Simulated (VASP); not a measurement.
Runs of VASP 6.6.1 on GdO. It takes space group F-43m (No. 216, cubic). The conventional cell has a = 5.400 Å, b = 5.400 Å, c = 5.400 Å, α = 90.00°, β = 90.00°, γ = 90.00°. Around Gd (site symmetry -43m) lie 4 O at 2.34 Å. O (site symmetry -43m) has 4 Gd at 2.34 Å as nearest neighbours. The cell comes from a database or a generator and needn't be the stable form of this composition.

| spin | U | gap on the mesh (eV) | pressure (GPa) | moment (μB) |
| --- | --- | --- | --- | --- |
| off | Gd f U = 4 eV | 0.43 | -4.1 | - |
| collinear, ferromagnetic start | Gd f U = 5 eV | none | (a) | 7.88 |
| collinear, zero start | Gd f U = 4 eV | - | -3.9 | 7.86 |
| collinear, random start | Gd f U = 4 eV | none | -3.9 | 7.86 |

Alike in all rows: task single point; level PBEsol+U; potentials or basis VASP PAW PBE potentials, release 64 (Gd, O); cell as given; k mesh 6 × 6 × 6; cutoff (eV) 520; smearing gaussian 0.05 eV.

**Question.** Estimate the missing entries.

**Answer.** (a) -3.8.

Caveats: the PAW data sets were made with another functional, which shifts forces and pressure a little; spin-orbit coupling is left out, which moves the levels of the heavy elements; a cell with one magnetic atom can't hold antiferromagnetic order, which such compounds often take (some runs); the bands computed are all filled at some k points, so no gap is given (some runs).

A k mesh can miss the band edges, and rows without SOC leave out spin-orbit coupling on Gd.

A gap of «none» marks a metal or a gap under the smearing width.

Runs at the PBE level aren't shown here.

Run times: 4 timed runs behind this (PBEsol+U single point; inputs of 2 atoms) needed 22 to 83 s of wall time each, on one MPI rank of Intel Xeon Platinum 8375C (Ice Lake). Launch command: `mpirun -np 1 vasp_std > vasp.out`. The hosts were shared, so the times are rough.

A second look at the settings:

The output of one of the VASP runs behind these results (GdO, PBEsol+U, 6×6×6 mesh) holds a warning:

```
Your highest band is occupied at some k-points! Unless you are
performing a calculation for an insulator or semiconductor, without
unoccupied bands, you have included TOO FEW BANDS!! Please increase
the parameter NBANDS in file INCAR to ensure that the highest band
is unoccupied at all k-points. It is always recommended to include
a few unoccupied bands to accelerate the convergence of
molecular-dynamics runs (even for insulators or semiconductors),
since the presence of unoccupied bands improves wavefunction
prediction and helps to suppress 'band-crossings'.
```

With 16 bands the highest one wasn't always empty. A run without an empty band can't tell whether further states should be occupied, and if they should, its results are off.

So the calculation was run again with this line in the INCAR, and nothing else changed:

```
NBANDS = 23
```

The warning no longer appears.

|  | first run | second run |
| --- | --- | --- |
| energy per atom, σ → 0 (eV) | -11.2002 | -6.4336 |
| size of the cell's net moment (μB) | 7.86 | 0.00 |

With the change the energy per atom rises by 4.7666 eV and the net moment falls by 7.86 μB. The two runs also end with different moments, so these changes include that of the magnetic state. The second has the higher free energy, so it isn't the ground state, and its values don't replace the first's.

Both runs used VASP 6.6.1, the later one in a build with local bug fixes that don't change this comparison. The second took 35 s on one core of an Intel Xeon 6975P-C, on a shared host.
